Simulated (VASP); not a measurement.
# KBr in VASP: vibrations by perturbation theory with PBE

Aim: the vibrations by perturbation theory of KBr with PBE.

All numbers are computed with VASP 6.6.1; they aren't measurements. Logs are shortened: lines on timing, memory, paths and dates and some standing lists are left out, and cuts for length are marked.

## 1. The cell of the first run

The cell holds a sheet with vacuum, 2 atoms: a = 4.567 Å, b = 4.567 Å, c = 26.307 Å, α = 90.00°, β = 90.00°, γ = 90.00°.

## 2. Vibrations by perturbation theory, PBE

The input, INCAR:

```
PREC     = Accurate       # precision mode
ENCUT    = 520            # plane-wave cutoff, eV
EDIFF    = 1E-8           # SCF threshold, eV
ISMEAR   = 0              # smearing method
SIGMA    = 0.01           # smearing width, eV
LREAL    = F              # projectors in reciprocal space
LASPH    = T              # aspherical terms in the spheres
NELM     = 100            # most SCF steps
ALGO     = Normal         # electronic algorithm
ISIF     = 2              # what is computed and relaxed
LWAVE    = F              # write WAVECAR
LCHARG   = T              # write CHGCAR
LDIPOL   = T            
IDIPOL   = 3            
DIPOL    = 0.5 0.5 0.304
GGA      = PE             # functional
IBRION   = 8              # ionic algorithm
NSW      = 1              # ionic steps
```

The input, KPOINTS:

```
Automatic mesh
0
Gamma
  6 6 1
```

The input, POSCAR:

```
KBr
1.0
    4.5668949718      0.0000000000      0.0000000000
    0.0000000000      4.5668949718      0.0000000000
    0.0000000000      0.0000000000     26.3069184000
K Br
1 1
Direct
    0.5000000000      0.5000000000      0.3041112694
    0.0000000000      0.0000000000      0.3040937570
```

Potentials or basis: VASP PAW PBE potentials, release 64 (K_sv, Br).

Started as:

```sh
$ cat potpaw_PBE.64/K_sv/POTCAR potpaw_PBE.64/Br/POTCAR > POTCAR
$ mpirun -np 1 vasp_std > vasp.out
```

OUTCAR:

```text
PREC = Accurate
   ENCUT = 520
   EDIFF = 1E-8
   ISMEAR = 0
   LREAL = F
   LASPH = T
   NELM = 100
   ISIF = 2
   GGA = PE
   IBRION = 8
   NSW = 1

 ion  position               nearest neighbor table
   1  0.500  0.500  0.304-   2 3.23   2 3.23   2 3.23   2 3.23
   2  0.000  0.000  0.304-   1 3.23   1 3.23   1 3.23   1 3.23

  LATTYP: Found a simple tetragonal cell.
 ALAT       =     4.5668949718
 C/A-ratio  =     5.7603510837

  Lattice vectors:

 A1 = (   4.5668949718,   0.0000000000,   0.0000000000)
 A2 = (   0.0000000000,   4.5668949718,   0.0000000000)
 A3 = (   0.0000000000,   0.0000000000,  26.3069184000)

Analysis of symmetry for initial positions (statically):
=====================================================================
 Subroutine PRICEL returns:
 Original cell was already a primitive cell.

 Routine SETGRP: Setting up the symmetry group for a
 simple tetragonal supercell.

 Subroutine GETGRP returns: Found  8 space group operations
 (whereof  8 operations were pure point group operations)
 out of a pool of 16 trial point group operations.

The static configuration has the point symmetry C_4v.

Analysis of symmetry for dynamics (positions and initial velocities):
=====================================================================
 Subroutine PRICEL returns:
 Original cell was already a primitive cell.

 Routine SETGRP: Setting up the symmetry group for a
 simple tetragonal supercell.

 Subroutine GETGRP returns: Found  8 space group operations
 (whereof  8 operations were pure point group operations)
 out of a pool of 16 trial point group operations.

The dynamic configuration has the point symmetry C_4v.

 Subroutine INISYM returns: Found  8 space group operations
 (whereof  8 operations are pure point group operations),
 and found     1 'primitive' translations

----------------------------------------------------------------------------------------

[... 298 lines left out ...]

 VOLUME and BASIS-vectors are now :
 -----------------------------------------------------------------------------
  energy-cutoff  :      520.00
  volume of cell :      548.67
      direct lattice vectors                 reciprocal lattice vectors
     4.566894972  0.000000000  0.000000000     0.218967155  0.000000000  0.000000000
     0.000000000  4.566894972  0.000000000     0.000000000  0.218967155  0.000000000
     0.000000000  0.000000000 26.306918400     0.000000000  0.000000000  0.038012814

 POSITION                                       TOTAL-FORCE (eV/Angst)
 -----------------------------------------------------------------------------------
      2.28345      2.28345      8.00023         0.000000      0.000000     -0.000398
      0.00000      0.00000      7.99977        -0.000000      0.000000      0.000398
 -----------------------------------------------------------------------------------
    total drift:                                0.000000      0.000000      0.000360

  FREE ENERGIE OF THE ION-ELECTRON SYSTEM (eV)
  ---------------------------------------------------
  free  energy   TOTEN  =        -5.9359265017 eV

  energy  without entropy=       -5.9359265017  energy(sigma->0) =       -5.93592650

[... ionic steps 2 to 3 ...]

--------------------------------------- Ionic step        4  -------------------------------------------

------------------------ aborting loop because EDIFF is reached ----------------------------------------
[... 11 lines left out ...]
[... ionic steps 8 to 8 ...]

--------------------------------------- Ionic step        9  -------------------------------------------

 Free energy of the ion-electron system (eV)
  ---------------------------------------------------
  ---------------------------------------------------
  free energy    TOTEN  =        -0.15675521 eV

  energy without entropy =       -0.15675521

------------------------ aborting loop because EDIFF is reached ----------------------------------------

 INTERNAL STRAIN TENSOR  FOR ION    2  DIRECTION 3   (eV/Angst):
 -----------------------------------------------------------------------------
    -0.02551  0.00000  0.00000
     0.00000 -0.02551 -0.00000
    -0.00000  0.00000 -0.04314

 INTERNAL STRAIN TENSOR FOR ION    2 for displacements in x,y,z  (eV/Angst):
          X           Y           Z          XY          YZ          ZX
  --------------------------------------------------------------------------------
  x     0.00000     0.00000     0.00000     0.00000     0.00000    -0.00606
  y     0.00000     0.00000     0.00000     0.00000    -0.00611     0.00000
  z    -0.02551    -0.02551    -0.04314     0.00000     0.00000     0.00000

 SECOND DERIVATIVES (NOT SYMMETRIZED)
 ------------------------------------
               1X          1Y          1Z          2X          2Y          2Z
  1X    -1.626837    0.000000    0.000000    1.626837    0.000000    0.000000
  1Y     0.000000   -1.626837    0.000000    0.000000    1.626837    0.000000
  1Z     0.000000    0.000000   -0.629754    0.000000    0.000000    0.629754
  2X     1.630873    0.000000    0.000000   -1.630873    0.000000    0.000000
  2Y     0.000000    1.630873    0.000000    0.000000   -1.630873    0.000000
  2Z    -0.000000    0.000000    0.495601    0.000000    0.000000   -0.495601

 Eigenvectors and eigenvalues of the dynamical matrix
 ----------------------------------------------------

   1 f  =    3.893278 THz    24.462185 2PiTHz  129.865766 cm-1    16.101296 meV
             X         Y         Z           dx          dy          dz
      2.283447  2.283447  8.000230    -0.819087   -0.000000   -0.000000
      0.000000  0.000000  7.999770     0.573669    0.000000    0.000000
[... 21 lines left out ...]
   6 f/i=    0.125427 THz     0.788081 2PiTHz    4.183796 cm-1     0.518724 meV
             X         Y         Z           dx          dy          dz
      2.283447  2.283447  8.000230     0.000000    0.000000    0.528481
      0.000000  0.000000  7.999770     0.000000    0.000000    0.848945

--------------------------------------------------------------------------------------------------------

 ELASTIC MODULI CONTR FROM IONIC RELAXATION (kBar)
 Direction    XX          YY          ZZ          XY          YZ          ZX
 --------------------------------------------------------------------------------
 XX          -0.0000     -0.0000      0.0000      0.0000      0.0000      0.0000
 YY          -0.0000     -0.0000      0.0000      0.0000      0.0000      0.0000
 ZZ           0.0000      0.0000     -0.0001      0.0000      0.0000      0.0000
 XY           0.0000      0.0000      0.0000      0.0000      0.0000      0.0000
 YZ           0.0000      0.0000      0.0000      0.0000     -0.0000     -0.0000
 ZX           0.0000      0.0000      0.0000      0.0000     -0.0000     -0.0000
 --------------------------------------------------------------------------------

 vacuum level on the upper side and lower side of the slab         0.554         0.556
```

OSZICAR:

```text
N       E                     dE             d eps       ncg     rms          rms(c)
DAV:   1     0.928690295453E+02    0.92869E+02   -0.54248E+03   336   0.831E+02
DAV:   2     0.126029812889E+02   -0.80266E+02   -0.71422E+02   344   0.175E+02
DAV:   3    -0.531895622716E+01   -0.17922E+02   -0.17803E+02   296   0.681E+01
[... 109 lines left out ...]
RMM:  14    -0.156756482610E+00    0.67243E-06    0.11738E-06   473   0.142E-04    0.101E-04
RMM:  15    -0.156755553753E+00    0.92886E-06   -0.38067E-07   476   0.152E-04    0.361E-05
RMM:  16    -0.156755507358E+00    0.46395E-07   -0.66726E-09   477   0.397E-05    0.173E-05
RMM:  17    -0.156755276583E+00    0.23077E-06    0.34661E-07   466   0.369E-05    0.482E-06
RMM:  18    -0.156755203949E+00    0.72634E-07    0.23892E-07   436   0.191E-05    0.806E-06
RMM:  19    -0.156755209997E+00   -0.60481E-08   -0.33863E-08   450   0.112E-05    0.221E-06
 Linear response finished
```

stdout:

```text
POSCAR found type information on POSCAR K Br
 POSCAR found :  2 types and       2 ions
 scaLAPACK will be used
 LDA part: xc-table for (Slater+PW92), standard interpolation
 POSCAR, INCAR and KPOINTS ok, starting setup
 FFT: planning ... GRIDC
 FFT: planning ... GRID_SOFT
 FFT: planning ... GRID
 WAVECAR not read
 entering main loop
 Linear response reoptimize wavefunctions to high precision
 Linear response DOF=           4
 Linear response progress:
 first order change of Fermi-energy   0.71991E-04
 force on displaced ion       1 direction 1 :  -1.627   0.000   0.000
 Linear response progress:
 first order change of Fermi-energy   0.39753E-01
 force on displaced ion       1 direction 3 :   0.000   0.000  -0.630
 Linear response progress:
 first order change of Fermi-energy  -0.11571E-03
 force on displaced ion       2 direction 1 :  -1.631   0.000   0.000
 Linear response progress:
 first order change of Fermi-energy   0.31600E-01
 force on displaced ion       2 direction 3 :   0.000  -0.000  -0.496
 Linear response finished
```

It took 14 min on 1 thread of Intel Xeon 6975P-C (Granite Rapids), shared host; peak memory 0.99 GiB.

What came out:

```
Highest phonon frequency at Γ, LO-TO splitting left out : 130 cm⁻¹
```

Phonon frequencies in cm⁻¹ (negative: imaginary):
| q point | frequencies |
| --- | --- |
| (0.000, 0.000, 0.000) | -4 0 0 78 130 130 |

A second look at the settings:

There is a fault in the input of the VASP run above. The input combines linear response with the dipole correction (LDIPOL). VASP 6.6.1 accepts that, but its response along the slab's normal is then wrong, which can show as a false mode. The response step should run without the correction, or use finite differences.

The run was repeated with LDIPOL, IDIPOL and DIPOL removed from the response step, and nothing else changed.

|  | first run | second run |
| --- | --- | --- |
| lowest mode of the calculated cell (cm⁻¹) | -4 | 0 |
| highest mode of the calculated cell (cm⁻¹) | 130 | 130 |

A negative frequency stands for an imaginary one. Here the changes are small in absolute terms, which could only be known by checking.

Both runs used VASP 6.6.1, the later one in a build with local bug fixes that don't change this comparison. The second took 17 min on one core of an Intel Xeon Platinum 8375C, on a shared host.
